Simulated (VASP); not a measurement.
Write the native input for VASP 6.6.1 that does the following.

* Task: single point
* Functional: PBE
* Potentials or basis: VASP PAW PBE potentials, release 64 (Nb_sv, B)
* Cutoff: 420 eV
* k mesh: 3 × 3 × 3
* Occupations: fermi-dirac, width 0.5 eV
* Spin: no spin polarisation
* Dipole correction: no
* Further INCAR settings: ALGO = Normal; EDIFF = 1e-06; NBANDS = 120

The structure of Nb16B (a cell with a defect) lies in POSCAR:

```
Nb16B
1.0
    6.6851643200      0.0000000000      0.0000000000
    0.0000000000      6.6851643200      0.0000000000
    0.0000000000      0.0000000000      6.6851643200
Nb B
16 1
Direct
   -0.0035234736     -0.0005219019      0.0001476403
    0.2498553394      0.2375147302      0.2381857683
   -0.0002610257     -0.0005130764      0.5001438768
    0.2498504031      0.2375112898      0.7621339964
   -0.0002586324      0.4994836088      0.0001581113
    0.2498638657      0.7614652021      0.2381805329
    0.0539295644      0.4994973706      0.5001667633
    0.2498596773      0.7614677450      0.7621408773
    0.5032369945     -0.0005178631      0.0001459949
    0.7498596534      0.2545684621      0.2552336664
    0.4999736491     -0.0005087384      0.5001473172
    0.7498604013      0.2545717530      0.7450569293
    0.4999721533      0.4994732874      0.0001552692
    0.7498490329      0.7443923233      0.2552362094
    0.4457839564      0.4994960244      0.5001669129
    0.7498530717      0.7443879854      0.7450546855
    0.7498566617      0.4994629661      0.5001242812
```

One way to write it, as run:

INCAR

```
SYSTEM = Nb16B
ALGO     = Normal         ! electronic algorithm
EDIFF    = 1E-6           ! SCF threshold, eV
ENCUT    = 420            ! plane-wave cutoff, eV
GGA      = PE             ! functional
GGA_COMPAT= .FALSE.      
ISIF     = 2              ! what is computed and relaxed
ISMEAR   = -1             ! smearing method
LASPH    = .TRUE.         ! aspherical terms in the spheres
LCHARG   = .FALSE.        ! write CHGCAR
LREAL    = .FALSE.        ! projectors in reciprocal space
LWAVE    = .FALSE.        ! write WAVECAR
NBANDS   = 120            ! bands
NELM     = 120            ! most SCF steps
PREC     = Accurate       ! precision mode
SIGMA    = 0.5            ! smearing width, eV
```

KPOINTS

```
k-points
0
G
  3 3 3
  0 0 0
```

Potentials or basis: VASP PAW PBE potentials, release 64 (Nb_sv, B).

The run is started by

```sh
$ cat potpaw_PBE.64/Nb_sv/POTCAR potpaw_PBE.64/B/POTCAR > POTCAR
$ mpirun -np 1 vasp_std > vasp.out
```

It gave:

```yaml
Pressure: 5.2 GPa
Largest_force: 0.016 eV/Å
Band_gap_on_the_k_mesh: zero (an odd number of electrons rules out a gap without spin polarisation)
```

Caveat: so wide a smearing shifts energies and pressures.

Wall time 54 min on 1 thread of Intel Xeon 8259CL, with other jobs on the host, peak memory 0.48 GiB.

A closer look at the VASP input:

The output of the VASP run above holds a warning:

```
Your highest band is occupied at some k-points! Unless you are
performing a calculation for an insulator or semiconductor, without
unoccupied bands, you have included TOO FEW BANDS!! Please increase
the parameter NBANDS in file INCAR to ensure that the highest band
is unoccupied at all k-points. It is always recommended to include
a few unoccupied bands to accelerate the convergence of
molecular-dynamics runs (even for insulators or semiconductors),
since the presence of unoccupied bands improves wavefunction
prediction and helps to suppress 'band-crossings'.
```

With 120 bands the highest one wasn't always empty. A run without an empty band can't tell whether further states should be occupied, and if they should, its results are off.

So the calculation was run again with this line in the INCAR, and nothing else changed:

```
NBANDS = 168
```

The warning no longer appears.

|  | first run | second run |
| --- | --- | --- |
| energy per atom, σ → 0 (eV) | -10.0036 | -9.9931 |
| pressure (GPa) | 5.18 | 5.42 |
| largest force on an atom (eV/Å) | 0.016 | 0.006 |

With the change the energy per atom rises by 0.0105 eV and the pressure rises by 0.24 GPa. As far as this setting goes, the second run's values are the better ones. The other settings and the input cell are as before, and weren't tested.

Both runs used VASP 6.6.1, the later one in a build with local bug fixes that don't change this comparison. The second took 20 min on one core of an Intel Xeon Platinum 8375C, on a shared host.
